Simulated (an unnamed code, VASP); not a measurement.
# Si11H4O2 (dichlorosilane fragment with one ligand changed to OH on HO:Si(111)): VASP beside the unnamed code, part 2 of 2

Aim: how closely do two programs agree when they are given the same cell, functional and k mesh? The cell is taken from a series of runs on this material, whose earlier steps may have relaxed, scaled, displaced or heated it; both programs get it as it stands.

VASP 6.6.1 and the unnamed code.

So far: Set-up; VASP: single point, r2SCAN with D4.

**3. The unnamed code: single point, r2SCAN with D4**

Level of this step: the unnamed code beside VASP: Kohn-Sham DFT, plane waves, r2SCAN with D4 (unnamed code).

The unnamed code runs on its default PAW (the set named soft_2) files.

The same cell, functional, mesh and smearing now go to the unnamed code, which takes its cutoff from its data sets.

input.yaml reads:

```yaml
crystal:
  lattice:
    - [11.60362, 0.0, 0.0]
    - [-5.80181, 10.04903, 0.0]
    - [0.0, 0.0, 26.70113]
  atoms:
    - { symbol: Si, position: [0.0, 0.0, 0.09288] }
    - { symbol: Si, position: [0.22222, 0.11111, 0.12245] }
    - { symbol: Si, position: [0.22236, 0.11065, 0.21018] }
    - { symbol: Si, position: [0.11137, 0.22217, 0.23799] }
    - { symbol: Si, position: [0.11167, 0.22102, 0.32581] }
    - { symbol: Si, position: [0.99947, 0.99858, 0.35431] }
    - { symbol: Si, position: [1.0, 0.33333, 0.09288] }
    - { symbol: Si, position: [0.22222, 0.44444, 0.12245] }
    - { symbol: Si, position: [0.22202, 0.4441, 0.20952] }
    - { symbol: Si, position: [0.11107, 0.55559, 0.23706] }
    - { symbol: Si, position: [0.11119, 0.55444, 0.3244] }
    - { symbol: Si, position: [0.00023, 0.33201, 0.35289] }
    - { symbol: Si, position: [1.0, 0.66667, 0.09288] }
    - { symbol: Si, position: [0.22222, 0.77778, 0.12245] }
    - { symbol: Si, position: [0.22214, 0.77829, 0.20989] }
    - { symbol: Si, position: [0.11063, 0.88847, 0.23917] }
    - { symbol: Si, position: [0.11054, 0.88662, 0.32761] }
    - { symbol: Si, position: [0.99927, 0.66214, 0.35468] }
    - { symbol: Si, position: [0.33333, 0.0, 0.09288] }
    - { symbol: Si, position: [0.55556, 0.11111, 0.12245] }
    - { symbol: Si, position: [0.55481, 0.11084, 0.20979] }
    - { symbol: Si, position: [0.44457, 0.22226, 0.23899] }
    - { symbol: Si, position: [0.44567, 0.22145, 0.32735] }
    - { symbol: Si, position: [0.33397, 0.99817, 0.35497] }
    - { symbol: Si, position: [0.33333, 0.33333, 0.09288] }
    - { symbol: Si, position: [0.55556, 0.44444, 0.12245] }
    - { symbol: Si, position: [0.55521, 0.44397, 0.20983] }
    - { symbol: Si, position: [0.44425, 0.55568, 0.2373] }
    - { symbol: Si, position: [0.44346, 0.55405, 0.32485] }
    - { symbol: Si, position: [0.3342, 0.3328, 0.35421] }
    - { symbol: Si, position: [0.33333, 0.66667, 0.09288] }
    - { symbol: Si, position: [0.55556, 0.77778, 0.12245] }
    - { symbol: Si, position: [0.55511, 0.77815, 0.20963] }
    - { symbol: Si, position: [0.44415, 0.8889, 0.23852] }
    - { symbol: Si, position: [0.44499, 0.88768, 0.32663] }
    - { symbol: Si, position: [0.33244, 0.66393, 0.35376] }
    - { symbol: Si, position: [0.66667, 0.0, 0.09288] }
    - { symbol: Si, position: [0.88889, 0.11111, 0.12245] }
    - { symbol: Si, position: [0.88956, 0.11147, 0.20937] }
    - { symbol: Si, position: [0.77771, 0.22206, 0.23655] }
    - { symbol: Si, position: [0.77854, 0.22108, 0.32365] }
    - { symbol: Si, position: [0.66896, 0.00041, 0.3535] }
    - { symbol: Si, position: [0.66667, 0.33333, 0.09288] }
    - { symbol: Si, position: [0.88889, 0.44444, 0.12245] }
    - { symbol: Si, position: [0.88875, 0.44465, 0.2094] }
    - { symbol: Si, position: [0.77757, 0.55537, 0.23776] }
    - { symbol: Si, position: [0.77754, 0.55425, 0.32558] }
    - { symbol: Si, position: [0.6702, 0.33181, 0.35413] }
    - { symbol: Si, position: [0.66667, 0.66667, 0.09288] }
    - { symbol: Si, position: [0.88889, 0.77778, 0.12245] }
    - { symbol: Si, position: [0.8891, 0.77787, 0.20983] }
    - { symbol: Si, position: [0.77771, 0.88933, 0.23704] }
    - { symbol: Si, position: [0.77864, 0.88932, 0.32444] }
    - { symbol: Si, position: [0.66631, 0.66712, 0.35159] }
    - { symbol: H, position: [0.0, 0.0, 0.03745] }
    - { symbol: O, position: [0.99989, 0.99336, 0.41743] }
    - { symbol: H, position: [0.95199, 0.03263, 0.43314] }
    - { symbol: H, position: [1.0, 0.33333, 0.03745] }
    - { symbol: O, position: [0.00343, 0.32627, 0.41606] }
    - { symbol: H, position: [0.9577, 0.36758, 0.43194] }
    - { symbol: H, position: [1.0, 0.66667, 0.03745] }
    - { symbol: O, position: [0.00314, 0.64492, 0.41725] }
    - { symbol: H, position: [0.92655, 0.63545, 0.43609] }
    - { symbol: H, position: [0.33333, 0.0, 0.03745] }
    - { symbol: O, position: [0.34142, 0.99084, 0.41794] }
    - { symbol: H, position: [0.29829, 0.03193, 0.43581] }
    - { symbol: H, position: [0.33333, 0.33333, 0.03745] }
    - { symbol: O, position: [0.34076, 0.33207, 0.41734] }
    - { symbol: H, position: [0.29962, 0.37769, 0.43346] }
    - { symbol: H, position: [0.33333, 0.66667, 0.03745] }
    - { symbol: O, position: [0.33302, 0.65079, 0.41668] }
    - { symbol: H, position: [0.28415, 0.68654, 0.43408] }
    - { symbol: H, position: [0.66667, 0.0, 0.03745] }
    - { symbol: O, position: [0.68322, 0.00227, 0.41641] }
    - { symbol: H, position: [0.65041, 0.0544, 0.43331] }
    - { symbol: H, position: [0.66667, 0.33333, 0.03745] }
    - { symbol: O, position: [0.68825, 0.32544, 0.41655] }
    - { symbol: H, position: [0.69401, 0.39966, 0.43603] }
    - { symbol: H, position: [0.66667, 0.66667, 0.03745] }
    - { symbol: O, position: [0.66851, 0.67449, 0.41408] }
    - { symbol: Si, position: [0.66889, 0.642, 0.47258] }
    - { symbol: O, position: [0.75672, 0.56133, 0.47546] }
    - { symbol: H, position: [0.77413, 0.54036, 0.50879] }
    - { symbol: H, position: [0.73999, 0.76698, 0.50232] }
    - { symbol: H, position: [0.53228, 0.55241, 0.4921] }
kpoints:
  mp_grid: { grid: [1, 1, 1] }
hamiltonian:
  xc: r2scan
  dispersion: d4
scf:
  occupations: { method: fermi_dirac, width: 0.025 }
output:
  forces: true
```

The run is started by

```sh
$ dft run input.yaml --threads 4 --pin off --max-ram 8192MiB --backend cpu --events-out ev --progress --plain --runs-dir out
```

Numbers of over 12 decimals in the logs are rounded to 6 here.

The program printed:

```text
Engine: dft, aarch64-unknown-linux-gnu
Pseudopotentials: kind: paw
Pseudopotential: Si, paw, valence charge 4, recommended cutoff 500 eV (meta_gga), Si.paw
Pseudopotential: H, paw, valence charge 1, recommended cutoff 500 eV (meta_gga), H.paw
Pseudopotential: O, paw, valence charge 6, recommended cutoff 500 eV (meta_gga), O.paw
Functional definition: r2SCAN
  parameter k0 = 0.174
  parameter k1 = 0.065
  parameter a1 = 4.9479
  exchange = r2scan_x(k0 = k0, k1 = k1, a1 = a1)
  correlation = r2scan_c
Crystal: 85 atoms, lattice volume = 3113.489 Å³
Basis set: ecut = 500 eV, 78973 PW (Γ), exchange–correlation on 360×360×800 points (64 copies of the dense FFT grid, shifted against one another)
Bands: 235, of which v1, the nominal top of the filled ones, is band 150 counted from 1 (149 counted from 0)
Symmetry: 1 space group operations
Space group: P1 (ITA 1), of the structure as read, at distance tolerance 1.5e-4 Å
k-points: 1
Non-local potential: Si, projectors of the file, l = 0: 2, l = 1: 2, l = 2: 2
Non-local potential: H, projectors of the file, l = 0: 2, l = 1: 1
Non-local potential: O, projectors of the file, l = 0: 2, l = 1: 2, l = 2: 1
PAW form: soft (Blöchl's): semilocal exchange-correlation on the pseudo side does not see the compensation charge
PAW frozen core: Si, regenerated for the run's functional (the file was generated under x = pbe(κ = 0.804, μ = 0.219515), c = pbe(β = 0.066725))
PAW frozen core: O, regenerated for the run's functional (the file was generated under x = pbe(κ = 0.804, μ = 0.219515), c = pbe(β = 0.066725))
PAW one-centre angular grid: Si, 302 points (default); XC on 160 Gauss nodes
PAW one-centre angular grid: H, 302 points (default); XC on 160 Gauss nodes
PAW one-centre angular grid: O, 302 points (default); XC on 160 Gauss nodes
Initial density: superposition of atomic densities (neutral atoms: chi_scale 0, normalization atom), corrected by the library's trained network
Initial wavefunctions: pseudopotential atomic-orbital guess
Functional: x = r2scan, c = r2scan; τ floored in thin density (d = 2e-4 eV/Å³)
SCF iter   1: F=—  HF=-41155.134531 eV  |F-HF|=—  |Δ(HF+E_count)|=         —  Δρ=4.61e-3  dr2=1.45e0  dr2_τ=1.69e0  ethr=1.77e-3  ⟨swp⟩=8.0  Hψ=1325  notcnv=0  defer=25
preconditioner: auto → Resta (q_TF=auto, 1.847 Å⁻¹)  ε∞=2.5  [insulator: Δε(μ)=1.257 eV  Ē_g=9.115 eV  σ=0.025 eV  W_gap=1.00  n_scr=332 (ndim 8)  ℏωp=11.1 eV  f_vac=0.523  D(μ)=0.00/eV (n_scr^D=0)  ε∞_Penn≈2.5  vacuum switching on, ρ_ref=6.0e-3 e/Å³]
SCF iter   2: F=—  HF=-41155.253366 eV  |F-HF|=—  |Δ(HF+E_count)|=   1.19e-1  Δρ=2.80e-3  dr2=2.36e-1  dr2_τ=1.13e-2  ethr=4.85e-4  ⟨swp⟩=3.0  Hψ=447  notcnv=0  defer=71
SCF iter   3: F=—  HF=-41155.253488 eV  |F-HF|=—  |Δ(HF+E_count)|=   1.22e-4  Δρ=1.41e-3  dr2=5.89e-2  dr2_τ=1.03e-3  ethr=7.85e-5  ⟨swp⟩=3.0  Hψ=281  notcnv=0  defer=9
automatic band count: iteration 3 solves 173 bands in place of 235: the levels show a gap, and the empty bands left out lie too high to hold charge; the band table lists the bands solved (type scf.n_extra_bands for more)
SCF iter   4: F=—  HF=-41155.259675 eV  |F-HF|=—  |Δ(HF+E_count)|=   6.19e-3  Δρ=2.54e-4  dr2=3.85e-3  dr2_τ=1.72e-4  ethr=1.96e-5  ⟨swp⟩=2.0  Hψ=303  notcnv=0  defer=9
SCF iter   5: F=—  HF=-41155.259539 eV  |F-HF|=—  |Δ(HF+E_count)|=   1.36e-4  Δρ=8.92e-5  dr2=3.27e-4  dr2_τ=1.52e-5  ethr=1.28e-6  ⟨swp⟩=2.0  Hψ=314  notcnv=0  defer=9
SCF iter   6: F=—  HF=-41155.259887 eV  |F-HF|=—  |Δ(HF+E_count)|=   3.49e-4  Δρ=3.95e-5  dr2=1.08e-4  dr2_τ=2.37e-6  ethr=1.09e-7  ⟨swp⟩=3.0  Hψ=315  notcnv=0  defer=9
SCF iter   7: F=—  HF=-41155.259945 eV  |F-HF|=—  |Δ(HF+E_count)|=   5.72e-5  Δρ=2.23e-5  dr2=2.98e-5  dr2_τ=1.87e-6  ethr=3.60e-8  ⟨swp⟩=2.0  Hψ=312  notcnv=0  defer=9
SCF iter   8: F=—  HF=-41155.258705 eV  |F-HF|=—  |Δ(HF+E_count)|=   1.24e-3  Δρ=5.82e-6  dr2=1.94e-6  dr2_τ=7.33e-8  ethr=9.94e-9  ⟨swp⟩=2.0  Hψ=291  notcnv=0  defer=9
SCF iter   9: F=—  HF=-41155.258708 eV  |F-HF|=—  |Δ(HF+E_count)|=   2.90e-6  Δρ=2.82e-6  dr2=3.20e-7  dr2_τ=1.85e-8  ethr=6.47e-10  ⟨swp⟩=2.0  Hψ=314  notcnv=0  defer=9
SCF iter  10: F=-41155.258709 eV  HF=-41155.258709 eV  |F-HF|=2.21e-8  |Δ(HF+E_count)|=   3.14e-7  Δρ=7.10e-7  dr2=1.56e-8  dr2_τ=1.59e-9  ethr=3.33e-11  ⟨swp⟩=5.0  Hψ=750  notcnv=0
SCF 1 converged in 10 iterations: F = -41155.258709 eV  dr2 = 1.56e-8
  greatest PAW one-centre occupation: 0.872 electrons in one spin orbital (limit 2), on the O atom at site 58 (counted from 0), in its partial waves of l = 0
SCF converged after 10 iterations
Free energy (F): -41155.258709 eV
Harris-Foulkes:  -41155.258709 eV  (|F-HF|=2.21e-8)
Internal energy: -41155.258709 eV  (E = F + TS)
E sigma→0 (E₀):  -41155.258709 eV
Fermi energy:    0.266582 eV
--- Per-component energies (eV) ---
  E_band       = -2034.526425
  E_kinetic    = 4295.885320
  E_local      = -103903.529338  (includes V_loc(G=0)·N_el)
  E_nonlocal   = 1875.981603
  E_hartree    = 50041.284512
  E_xc         = -3742.016604
  E_vxc        = -4052.107516  (∫ρ·V_xc dr)
  E_paw        = -30193.367396  (= ΣΔE_a)
  E_vpaw       = -532.417033  (= ΣTr[D̂ρ^β])
  E_aug_tail   = 0.001711  (compensation charges beyond the density's cutoff)
  E_vtau       = 199.086758  (kinetic-family band-sum trace: ∫τ·v_τ [+ j·A + Jᵃ·Aᵃ] dr)
  E_ewald      = 40480.713561
  E_disp       = -5.688854  (pairwise vdW)
  E_core_change = -4.523223  (= ΣΔE_core)
  E_smearing   = -0.000000  (= −TS)
  E_closure    = -0.000000  (closes the sum)
  Σ components = -41155.258709   (vs F -41155.258709, Δ=0.00e0)
--- Forces (eV/Å), atoms counted from 1 ---
  atom   1  Si    -0.01445008     0.00343364     0.69134539
  atom   2  Si     0.03025918    -0.02570501    -0.39441842
  atom   3  Si    -0.00115253     0.00291616    -0.00640782
  atom   4  Si     0.00700299    -0.00615678     0.01150493
  atom   5  Si    -0.00320981     0.00483442     0.03867380
  atom   6  Si     0.01419508    -0.01387754     0.37340139
  atom   7  Si     0.00311581    -0.00483938     0.68217712
  atom   8  Si     0.00487701    -0.02030811    -0.53756979
  atom   9  Si     0.00149736     0.00603645    -0.01382419
  atom  10  Si     0.00583115    -0.00245603     0.01970215
  atom  11  Si    -0.00444259     0.00080099     0.04760388
  atom  12  Si     0.02059358    -0.01823800     0.37334984
  atom  13  Si    -0.00334317    -0.00886318     0.68107068
  atom  14  Si    -0.01803936     0.04460855    -0.45468632
  atom  15  Si    -0.00114260     0.00066758    -0.00903130
  atom  16  Si     0.00523301    -0.00510087     0.00717167
  atom  17  Si    -0.00495667     0.00852111     0.03569308
  atom  18  Si     0.04435663    -0.03952079     0.35388752
  atom  19  Si     0.00484597     0.00024368     0.66527638
  atom  20  Si    -0.05516427    -0.01986322    -0.47707654
  atom  21  Si    -0.00171171    -0.00026430    -0.00757971
  atom  22  Si     0.00409019    -0.00296346     0.00916522
  atom  23  Si    -0.00797400    -0.00134936     0.03716920
  atom  24  Si     0.03878183    -0.02264841     0.37774933
[...]
atom  78  H      0.18187375    -0.36030700    -0.23513398
  atom  79  H      0.00133452    -0.00151376    -0.21658579
  atom  80  O      0.04194983    -0.12249836     0.04340598
  atom  81  Si     0.22341469    -0.05864439    -0.22759061
  atom  82  O     -0.28134520     0.12820392     0.36786128
  atom  83  H     -0.14396341     0.09644204    -0.40770484
  atom  84  H     -0.00670517    -0.19086849    -0.09349843
  atom  85  H      0.16019828     0.12894213    -0.06358867
  max |Σ_I F_I| component: 4.05e-5 eV/Å
```

The job ended after 1.8 min (4 threads of Arm Neoverse V2, shared host; peak memory 6.1 GiB).

The column dr2 measures how far the density is from self-consistency, as an energy; F and HF (Harris–Foulkes) agree once it is small.

**4. Differences**

Known differences besides the potentials themselves: VASP keeps PBE cores, the unnamed code makes them for the functional; the cutoff is 500 eV in the unnamed code and 580 eV in VASP (PREC = Accurate, projectors in real space). Total energies have different zeros and are not compared.

Both answers:

```
              quantity  unnamed  VASP  difference
gap on the k mesh (eV)   1.259  1.273      -0.014
```

Forces on 10 of the 85 atoms, those with the largest forces and the largest differences (eV/Å; atoms numbered as in POSCAR):

```
atom        unnamed x, y, z           VASP x, y, z
 Si1   -0.014, 0.003, 0.691   -0.015, 0.004, 0.677
 Si7   0.003, -0.005, 0.682   0.003, -0.005, 0.667
Si25   -0.005, 0.012, 0.699   -0.005, 0.012, 0.684
Si31   0.008, -0.001, 0.701   0.008, -0.001, 0.686
Si37   0.002, -0.004, 0.703   0.002, -0.004, 0.688
Si43    0.005, 0.006, 0.689    0.005, 0.006, 0.674
Si49   -0.001, 0.002, 0.721   -0.001, 0.002, 0.706
 H63  0.329, -0.183, -0.195  0.224, -0.125, -0.085
 H69  0.301, -0.232, -0.179  0.204, -0.154, -0.074
 H73  -0.144, 0.096, -0.408  -0.062, 0.047, -0.273
```

The forces differ by 40 meV/Å r.m.s., which is 19.9 % of the r.m.s. force of 0.199 eV/Å (both taken over all components). A gap on the mesh is an upper bound, since the band edges may lie between its points. With vacuum in the cell, a pressure given here is an average over mostly empty space and none of the material.

**5. What came out**

| Quantity | Value |
| --- | --- |
| r.m.s. force difference (single point, r2SCAN with D4) | 40 meV/Å |

What this shows: The r.m.s. force difference is 40 meV/Å (single point, r2SCAN with D4), beyond the 12 meV/Å picked in this series as the mark of a large difference. What causes the difference of the single point, r2SCAN with D4 pair stays open here. VASP runs on this material, other cells of it included, that failed, at least at their first try: single point, r2SCAN (not converged). How closely two codes agree says nothing of how well the functional describes the real material.

[Lines on the potential files, build, host, timing and source positions are cut from VASP's logs without a mark.]

[Logs are printed without paths, hosts, clocks, repeated set-up lines and the standing remarks that a program may print on its own settings, such as how far it seeks lower states.]

[Hosts, paths, dates, database ids (printed as entryN), source tags and the programs' standing remarks are cut or masked in the printed files.]
